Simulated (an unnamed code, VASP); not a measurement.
## HfBr: VASP beside the unnamed code

The input INCAR:

```
SYSTEM = HfBr
  PREC = Accurate
  ENCUT = 600
  EDIFF = 1E-6
  ISMEAR = 0
  SIGMA = 0.1
  LREAL = .False.
  LASPH = .True.
  NELM = 80
  ALGO = Normal
  ISIF = 3
  LWAVE = .False.
  LCHARG = .False.
  GGA = PE
  IBRION = 2
  NSW = 90
  EDIFFG = -0.04
```

KPOINTS

```
regular mesh
0
Gamma
  6 6 6
  0 0 0
```

The input POSCAR:

```
HfBr
1.0
    0.0000000000      2.9236439196      2.9236439196
    2.9236439196      0.0000000000      2.9236439196
    2.9236439196      2.9236439196      0.0000000000
Hf Br
1 1
Direct
    0.0000000000      0.0000000000      0.0000000000
    0.5000000000      0.5000000000      0.5000000000
```

Input for the unnamed code:

```yaml
crystal:
  lattice:
    - [0.0, 2.9236439196, 2.9236439196]
    - [2.9236439196, 0.0, 2.9236439196]
    - [2.9236439196, 2.9236439196, 0.0]
  atoms:
    - { symbol: Hf, position: [0.0, 0.0, 0.0] }
    - { symbol: Br, position: [0.5, 0.5, 0.5] }
basis:
  ecutwfc: 420
kpoints:
  mp_grid: { grid: [6, 6, 6] }
hamiltonian:
  xc: pbe
scf:
  occupations: { method: gaussian, width: 0.1 }
  lower_state_search: "off"
output:
  forces: true
  stress: true
  eigenvalues: true
relax:
  adjacent_minimum: "off"
  f_tol: 0.04
  max_steps: 70
  cell: { stress_tol: 0.4 }
```

Alike in both runs: task relaxation of cell and atoms; functional PBE; k mesh 6 × 6 × 6; occupations gaussian, width 0.1 eV; no spin polarisation.

|  | VASP | unnamed code |
| --- | --- | --- |
| version | VASP 6.6.1 | unnamed code |
| potentials or method | VASP PAW PBE potentials, release 64 (Hf_pv, Br) | scalar-relativistic, plane waves, PAW |
| plane-wave cutoff (eV) | 600 | 420 |
| valence electrons in the cell | 17 | 33 |

```csv
,VASP,unnamed code,unnamed code less VASP
"gap on the k mesh at the Fermi level, each at its own relaxed structure (eV)",none,none,-
relaxed volume (Å³/atom),21.53,21.75,+0.218
relaxed cell length with the largest relative difference (Å),3.934,3.947,+0.0132
energy change over the relaxation (meV/atom),-91,-81,+9.5
```

A gap of «none» marks a metal or a gap that the smearing closes. The two sets of potentials don't hold the same shells in valence.

Caveats: the bands computed are all filled at some k points, so no gap is given. The runs have no spin-orbit coupling, so splittings on Hf are missing.

How long it took:

|  | VASP | unnamed code |
| --- | --- | --- |
| wall time | not given | 5 s |
| run on | 1 core | 1 thread |
| processor | Intel Xeon 6975P-C (Granite Rapids) | Arm Neoverse V2 |
| launch command | `mpirun -np 1 vasp_std > vasp.out` | `dft run input.yaml --threads 1 --pin off --max-ram 2560MiB --backend cpu --events-out ev --progress --plain --runs-dir out` |

Each run was timed once on a host shared with other jobs, which can slow it. The unnamed code's time covers its whole relaxation, of 4 steps. The unnamed code was a development build.

Refining the calculation:

There is a warning in the output of the VASP run above:

```
Your highest band is occupied at some k-points! Unless you are
performing a calculation for an insulator or semiconductor, without
unoccupied bands, you have included TOO FEW BANDS!! Please increase
the parameter NBANDS in file INCAR to ensure that the highest band
is unoccupied at all k-points. It is always recommended to include
a few unoccupied bands to accelerate the convergence of
molecular-dynamics runs (even for insulators or semiconductors),
since the presence of unoccupied bands improves wavefunction
prediction and helps to suppress 'band-crossings'.
```

With 12 bands the highest one wasn't always empty. A run without an empty band can't tell whether further states should be occupied, and if they should, its results are off.

So the calculation was run again with this line in the INCAR, all else as before:

```
NBANDS = 18
```

The warning no longer appears.

|  | first run | second run |
| --- | --- | --- |
| energy per atom, σ → 0 (eV) | -5.2168 | -5.2202 |
| relaxed volume per atom (Å³) | 21.53 | 21.50 |
| relaxed length of the first cell vector (Å) | 3.934 | 3.932 |

With the change the energy per atom falls by 0.0034 eV. As far as this setting goes, the second run's values are the better ones. But the second run ends far from its input cell, whose plane waves it kept, so it should be relaxed again from there. The other settings and the input cell are as before, and weren't tested.

Both runs used VASP 6.6.1, the later one in a build with local bug fixes that don't change this comparison.
